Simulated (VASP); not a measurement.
Crystal: Te.

```
Te
1.0
     5.01977    0.00000    0.00000
     0.00000    6.61876    0.00000
     0.00000    0.00000    3.94753
Te
4
Cartesian
  0.0000 1.9157 1.6160
  0.0000 4.7031 1.6160
  2.5099 1.3937 2.3316
  2.5099 5.2251 2.3316
```

The cell was generated, and may not be a known phase.

| Property | Result |
| --- | --- |
| Program | VASP 6.6.1 |
| Task | relaxation of cell and atoms |
| Functional | PBE |
| Potentials or basis | VASP PAW PBE potentials, release 64 (Te) |
| Cutoff | 600 eV |
| k mesh | 4 × 4 × 4 |
| Occupations | gaussian, width 0.1 eV |
| Spin | no spin polarisation |

At the start: pressure 14.4 GPa; volume 32.79 Å³/atom.

Task: How do energy, volume and symmetry change on relaxing?

Result: Over 51 steps the energy falls by 733.8 meV/atom; space group Pmmn (No. 59, to 0.1 Å) before, P4/mmm (No. 123, to 0.1 Å).

Step by step:
```
step  energy change (eV)  largest force (eV/Å)  pressure (GPa)  volume (Å³)
   1              0.0000                1.9679           14.41       131.16
   3             -1.4103                0.2695           -0.57       159.92
   5             -1.5070                0.2454           -0.38       157.63
   7             -0.8306                1.0519            8.02       138.86
   9             -1.8984                1.0918            0.55       149.88
  11             -2.0198                0.9157           -0.12       149.22
  13             -2.1893                0.2117           -1.95       150.25
  15             -2.2404                0.1253           -0.80       146.44
  17             -2.2473                0.1220           -0.23       144.72
  19             -2.2518                0.0698            0.02       144.03
  21             -2.2538                0.0768            0.02       143.88
  23             -2.2746                0.2067           -0.38       144.08
  25             -2.2920                0.3025           -0.66       144.23
  27             -2.2945                0.3216           -0.66       144.01
  29             -2.2976                0.4328           -0.58       143.00
  31             -2.3280                0.4612           -0.34       140.97
  33             -2.6642                0.5564            1.27       131.66
  35             -2.7634                0.5667            2.07       128.45
  37             -2.8209                0.5420            3.03       125.33
  39             -2.8268                0.5110            3.21       124.66
  41             -2.8368                0.4827            3.04       124.92
  43             -2.8970                0.3608            1.19       128.59
  45             -2.9144                0.2629           -0.34       132.16
  47             -2.9238                0.2024           -0.25       131.86
  49             -2.9257                0.1140            0.39       130.48
  51             -2.9353                0.0240           -0.01       131.14
```

Final structure:
```
Te
1.0
     6.29065    0.00000    0.00000
     0.00000    6.32470    0.00000
     0.00000    0.00000    3.29622
Te
4
Direct
  0.00000 0.25035 0.49476
  0.00000 0.74965 0.49476
  0.50000 0.24965 0.50524
  0.50000 0.75035 0.50524
```

Caveat: the k points lie up to 0.48 Å⁻¹ apart in the final cell; the highest band isn't always empty, so the run may have too few bands; a cell axis changed by over 15 % at a fixed basis, so the end point is rough.

Run time: the PBE cell relaxation behind this (4 atoms in its input) took 15 min of wall time on one MPI rank of AMD EPYC 9R45 (Zen 5). Launch command: `mpirun -np 1 vasp_std > vasp.out`. The host was shared, so the time is rough.

A closer look at the VASP input:

There is a warning in the output of the VASP run above:

```
Your highest band is occupied at some k-points! Unless you are
performing a calculation for an insulator or semiconductor, without
unoccupied bands, you have included TOO FEW BANDS!! Please increase
the parameter NBANDS in file INCAR to ensure that the highest band
is unoccupied at all k-points. It is always recommended to include
a few unoccupied bands to accelerate the convergence of
molecular-dynamics runs (even for insulators or semiconductors),
since the presence of unoccupied bands improves wavefunction
prediction and helps to suppress 'band-crossings'.
```

With 16 bands the highest one wasn't always empty. A run without an empty band can't tell whether further states should be occupied, and if they should, its results are off.

The run was repeated with this line in the INCAR, and nothing else changed:

```
NBANDS = 23
```

The warning no longer appears.

|  | first run | second run |
| --- | --- | --- |
| relaxed volume per atom (Å³) | 32.79 | 32.74 |
| relaxed length of the first cell vector (Å) | 6.291 | 6.299 |
| relaxed length of the second cell vector (Å) | 6.325 | 6.319 |
| relaxed length of the third cell vector (Å) | 3.296 | 3.290 |

Here the values hardly move, which could only be known by checking.

Both runs used VASP 6.6.1, the later one in a build with local bug fixes. The second took 25 min on one core of an Intel Xeon 6975P-C, on a shared host.
